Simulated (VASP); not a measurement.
# NbC (Fm-3m) in VASP: elastic constants with LDA

Aim: the elastic constants of NbC with LDA.

Everything below comes from runs of VASP 6.6.1. Logs are shortened: lines on timing, memory, paths and dates and some standing lists are left out, and cuts for length are marked.

### Step 1. The cell of the first run

The structure is cubic, space group Fm-3m (No. 225). Conventional cell: a = 4.315 Å, b = 4.315 Å, c = 4.315 Å, α = 90.00°, β = 90.00°, γ = 90.00°. Within 2.9 Å of Nb (site symmetry m-3m) lie 6 C at 2.16 Å. Within 2.9 Å of C (site symmetry m-3m) lie 6 Nb at 2.16 Å.

### Step 2. Elastic constants, LDA

INCAR reads:

```
PREC     = Accurate       # precision mode
ENCUT    = 600            # plane-wave cutoff, eV
EDIFF    = 1E-8           # SCF threshold, eV
ISMEAR   = -1             # smearing method
SIGMA    = 0.1            # smearing width, eV
LREAL    = False          # projectors in reciprocal space
LASPH    = True           # aspherical terms in the spheres
NELM     = 120            # most SCF steps
ALGO     = Normal         # electronic algorithm
ISIF     = 3              # what is computed and relaxed
LWAVE    = False          # write WAVECAR
LCHARG   = False          # write CHGCAR
IBRION   = 6              # ionic algorithm
NFREE    = 2            
POTIM    = 0.015          # step
NSW      = 1              # ionic steps
GGA_COMPAT= False
```

KPOINTS reads:

```
regular mesh
0
Gamma
  18 18 18
```

POSCAR reads:

```
NbC
1.0
    0.0000000000      2.1577457245      2.1577457245
    2.1577457245      0.0000000000      2.1577457245
    2.1577457245      2.1577457245      0.0000000000
Nb C
1 1
Direct
    0.0000000000      0.0000000000      0.0000000000
    0.5000000000      0.5000000000      0.5000000000
```

Potentials or basis: VASP PAW LDA potentials, release 64 (Nb_sv, C).

Started as:

```
$ cat potpaw_LDA.64/Nb_sv/POTCAR potpaw_LDA.64/C/POTCAR > POTCAR
$ mpirun -np 1 vasp_std > vasp.out
```

OUTCAR:

```text
PREC = Accurate
   ENCUT = 600
   EDIFF = 1E-8
   ISMEAR = -1
   LREAL = False
   LASPH = True
   NELM = 120
   ISIF = 3
   IBRION = 6
   NFREE = 2
   POTIM = 0.015
   NSW = 1

 ion  position               nearest neighbor table
   1  0.000  0.000  0.000-   2 2.16   2 2.16   2 2.16   2 2.16   2 2.16   2 2.16
   2  0.500  0.500  0.500-   1 2.16   1 2.16   1 2.16   1 2.16   1 2.16   1 2.16

  LATTYP: Found a face centered cubic cell.
 ALAT       =     4.3154914490

  Lattice vectors:

 A1 = (   0.0000000000,   2.1577457245,   2.1577457245)
 A2 = (   2.1577457245,   0.0000000000,   2.1577457245)
 A3 = (   2.1577457245,   2.1577457245,   0.0000000000)

Analysis of symmetry for initial positions (statically):
=====================================================================
 Subroutine PRICEL returns:
 Original cell was already a primitive cell.

 Routine SETGRP: Setting up the symmetry group for a
 face centered cubic supercell.

 Subroutine GETGRP returns: Found 48 space group operations
 (whereof 48 operations were pure point group operations)
 out of a pool of 48 trial point group operations.

The static configuration has the point symmetry O_h .

Analysis of symmetry for dynamics (positions and initial velocities):
=====================================================================
 Subroutine PRICEL returns:
 Original cell was already a primitive cell.

 Routine SETGRP: Setting up the symmetry group for a
 face centered cubic supercell.

 Subroutine GETGRP returns: Found 48 space group operations
 (whereof 48 operations were pure point group operations)
 out of a pool of 48 trial point group operations.

The dynamic configuration has the point symmetry O_h .

 Subroutine INISYM returns: Found 48 space group operations
 (whereof 48 operations are pure point group operations),
 and found     1 'primitive' translations

[... 351 lines left out ...]
      9      13.7053      1.93874
     10      13.7476      1.90797
     11      13.7476      1.90797
     12      14.4871      0.02515
[... 331 lines left out ...]
 k-point    24 :      -0.2222    0.0556    0.0000
  band No.  band energies     occupation
      1     -41.1284      2.00000
      2     -17.5992      2.00000
      3     -17.0852      2.00000
      4     -17.0233      2.00000
      5       1.8245      2.00000
      6       9.0425      2.00000
      7       9.6961      2.00000
      8      10.0789      2.00000
      9      13.8509      1.76140
     10      14.5597      0.01225
     11      15.5124      0.00000
     12      19.0280      0.00000

 [... further k-points ...]
[... 5 lines left out ...]
  --------------------------------------------------------------------------------------
  -------------------------------------------------------------------------------------
  Total        3.7687971      3.7514069      3.7514069      0.0000000     -0.0000000      0.0000000
  in kB      300.5263425    299.1396354    299.1396354      0.0000000     -0.0000000      0.0000000
  external PRESSURE =     299.6018711 kB  Pullay stress =       0.0000000 kB
[... 17 lines left out ...]
  FREE ENERGIE OF THE ION-ELECTRON SYSTEM (eV)
  ---------------------------------------------------
  free  energy   TOTEN  =       -22.5117563131 eV

  energy  without entropy=      -22.4893996498  energy(sigma->0) =      -22.50057798

 INTERNAL STRAIN TENSORS FROM STRAINED CELLS
 ============================================

 INTERNAL STRAIN TENSOR FOR ION    1 for displacements in x,y,z  (eV/Angst):
          X           Y           Z          XY          YZ          ZX
  --------------------------------------------------------------------------------
  x    -0.00000     0.00000     0.00000    -0.00000     0.00000    -0.00000
  y     0.00000     0.00000    -0.00000    -0.00000     0.00000     0.00000
  z     0.00000    -0.00000    -0.00000     0.00000    -0.00000    -0.00000

 INTERNAL STRAIN TENSORS FROM DISPLACED ATOMS
 ============================================

 INTERNAL STRAIN TENSOR FOR ION    1 for displacements in x,y,z  (eV/Angst):
          X           Y           Z          XY          YZ          ZX
  --------------------------------------------------------------------------------
  x     0.00000     0.00000     0.00000     0.00000     0.00000     0.00000
  y     0.00000     0.00000     0.00000     0.00000     0.00000     0.00000
  z     0.00000     0.00000     0.00000     0.00000     0.00000     0.00000

 INTERNAL STRAIN TENSOR FOR ION    2 for displacements in x,y,z  (eV/Angst):
          X           Y           Z          XY          YZ          ZX
  --------------------------------------------------------------------------------
  x     0.00000     0.00000     0.00000     0.00000     0.00000     0.00000
  y     0.00000     0.00000     0.00000     0.00000     0.00000     0.00000
  z     0.00000     0.00000     0.00000     0.00000     0.00000     0.00000

 Eigenvectors and eigenvalues of the dynamical matrix
 ----------------------------------------------------

   1 f  =   18.949597 THz   119.063828 2PiTHz  632.090512 cm-1    78.369200 meV
             X         Y         Z           dx          dy          dz
      0.000000  0.000000  0.000000     0.000000    0.338306    0.000000
      2.157746  2.157746  2.157746     0.000000   -0.941036    0.000000
[... 21 lines left out ...]
   6 f/i=    0.000757 THz     0.004759 2PiTHz    0.025263 cm-1     0.003132 meV
             X         Y         Z           dx          dy          dz
      0.000000  0.000000  0.000000     0.000000   -0.941036    0.000000
      2.157746  2.157746  2.157746     0.000000   -0.338306    0.000000

--------------------------------------------------------------------------------------------------------

 ELASTIC MODULI CONTR FROM IONIC RELAXATION (kBar)
 Direction    XX          YY          ZZ          XY          YZ          ZX
 --------------------------------------------------------------------------------
 XX           0.0000      0.0000      0.0000      0.0000      0.0000      0.0000
 YY           0.0000      0.0000      0.0000      0.0000      0.0000      0.0000
 ZZ           0.0000      0.0000      0.0000      0.0000      0.0000      0.0000
 XY           0.0000      0.0000      0.0000      0.0000      0.0000      0.0000
 YZ           0.0000      0.0000      0.0000      0.0000      0.0000      0.0000
 ZX           0.0000      0.0000      0.0000      0.0000      0.0000      0.0000
 --------------------------------------------------------------------------------

 TOTAL ELASTIC MODULI (kBar)
 Direction    XX          YY          ZZ          XY          YZ          ZX
 --------------------------------------------------------------------------------
 XX        9793.6574   1433.0638   1433.0638     -0.0000      0.0000     -0.0000
 YY        1433.0638   9793.6574   1433.0638      0.0000     -0.0000      0.0000
 ZZ        1433.0638   1433.0638   9793.6574      0.0000      0.0000     -0.0000
 XY          -0.0000      0.0000      0.0000   1943.3340      0.0000      0.0000
 YZ           0.0000     -0.0000      0.0000      0.0000   1943.3340      0.0000
 ZX          -0.0000      0.0000     -0.0000      0.0000      0.0000   1943.3340
 --------------------------------------------------------------------------------
```

OSZICAR:

```text
N       E                     dE             d eps       ncg     rms          rms(c)
DAV:   1     0.184949519227E+03    0.18495E+03   -0.10051E+04  4696   0.162E+03
DAV:   2    -0.134185110028E+02   -0.19837E+03   -0.18982E+03  5396   0.577E+02
DAV:   3    -0.255484057911E+02   -0.12130E+02   -0.11544E+02  7012   0.119E+02
[... 243 lines left out ...]
DAV:   4    -0.225117559747E+02   -0.16406E-04   -0.20185E-04 15400   0.139E-01    0.168E-02
DAV:   5    -0.225117558231E+02    0.15153E-06   -0.10613E-05 15832   0.337E-02    0.848E-03
DAV:   6    -0.225117562946E+02   -0.47149E-06   -0.71365E-06 19152   0.133E-02    0.149E-03
DAV:   7    -0.225117563156E+02   -0.20934E-07   -0.35858E-07 15832   0.464E-03    0.427E-04
DAV:   8    -0.225117563131E+02    0.25002E-08   -0.21686E-08  8948   0.129E-03
  17 F= -.22511756E+02 E0= -.22500578E+02  d E =-.223567E-01
```

stdout:

```text
POSCAR found type information on POSCAR NbC
 POSCAR found :  2 types and       2 ions
 scaLAPACK will be used
 LDA part: xc-table for (Slater(with rela. corr.)+CA(PZ))
 , standard interpolation
 POSCAR, INCAR and KPOINTS ok, starting setup
 FFT: planning ... GRIDC
[... 106 lines left out ...]
 Finite differences progress:
 bond charge predicted
 -----------------------------------------------------------------------------
|                                                                             |
|                                                                             |
|     Your highest band is occupied at some k-points! Unless you are          |
|     performing a calculation for an insulator or semiconductor, without     |
|     unoccupied bands, you have included TOO FEW BANDS!! Please increase     |
|     the parameter NBANDS in file INCAR to
```

Run time: 30 min. Hardware: 1 thread of Intel Xeon 6975P-C (Granite Rapids), shared host; peak memory 0.89 GiB.

What came out:

- Elastic constants C11, C12, C44: 1009, 173, 194 GPa
- Voigt bulk modulus: 452 GPa
- Highest phonon frequency at Γ: 632 cm⁻¹

Phonon frequencies in cm⁻¹ (negative: imaginary):
```tsv
q point	frequencies
(0.000, 0.000, 0.000)	0 0 0 632 632 632
```

Elastic tensor in Voigt notation (GPa, in the Cartesian axes of the cell as first typed):
```
1009  173  173    0    0    0
 173 1009  173    0    0    0
 173  173 1009    0    0    0
   0    0    0  194    0    0
   0    0    0    0  194    0
   0    0    0    0    0  194
```

Clamped-ion elastic tensor (GPa):
```
1009  173  173    0    0    0
 173 1009  173    0    0    0
 173  173 1009    0    0    0
   0    0    0  194    0    0
   0    0    0    0  194    0
   0    0    0    0    0  194
```

Note on the elastic constants: the cell is under a pressure of 29.9 GPa, the mean of the first three numbers on OUTCAR's first "in kB" line. That line isn't among those quoted here. With IBRION = 6, VASP's tables follow a convention in which the nine constants of the upper-left block (C11, C12, …, C33) lack the cell's pressure, while stability, moduli and sound speeds follow from the slopes of stress against strain, which include it. So 29.9 GPa was added to those nine, and the others, such as C44, are unchanged. That makes C11 1009 GPa in place of 979, and the Voigt bulk modulus 452 GPa in place of 422. The table in the OUTCAR excerpt is as VASP printed it.

Caveat: the cell is under stress, which shifts elastic constants.

A second look at the settings:

The output of the VASP run above holds a warning:

```
Your highest band is occupied at some k-points! Unless you are
performing a calculation for an insulator or semiconductor, without
unoccupied bands, you have included TOO FEW BANDS!! Please increase
the parameter NBANDS in file INCAR to ensure that the highest band
is unoccupied at all k-points. It is always recommended to include
a few unoccupied bands to accelerate the convergence of
molecular-dynamics runs (even for insulators or semiconductors),
since the presence of unoccupied bands improves wavefunction
prediction and helps to suppress 'band-crossings'.
```

With 12 bands the highest one wasn't always empty. A run without an empty band can't tell whether further states should be occupied, and if they should, its results are off.

So the calculation was run again with this line in the INCAR, and nothing else changed:

```
NBANDS = 18
```

The warning no longer appears.

|  | first run | second run |
| --- | --- | --- |
| lowest mode of the calculated cell (cm⁻¹) | 0 | 0 |
| highest mode of the calculated cell (cm⁻¹) | 632 | 632 |

Here the values hardly move, which could only be known by checking.

Both runs used VASP 6.6.1, the later one in a build with local bug fixes. The second took 82 min on one core of an Intel Xeon Platinum 8375C, on a shared host.
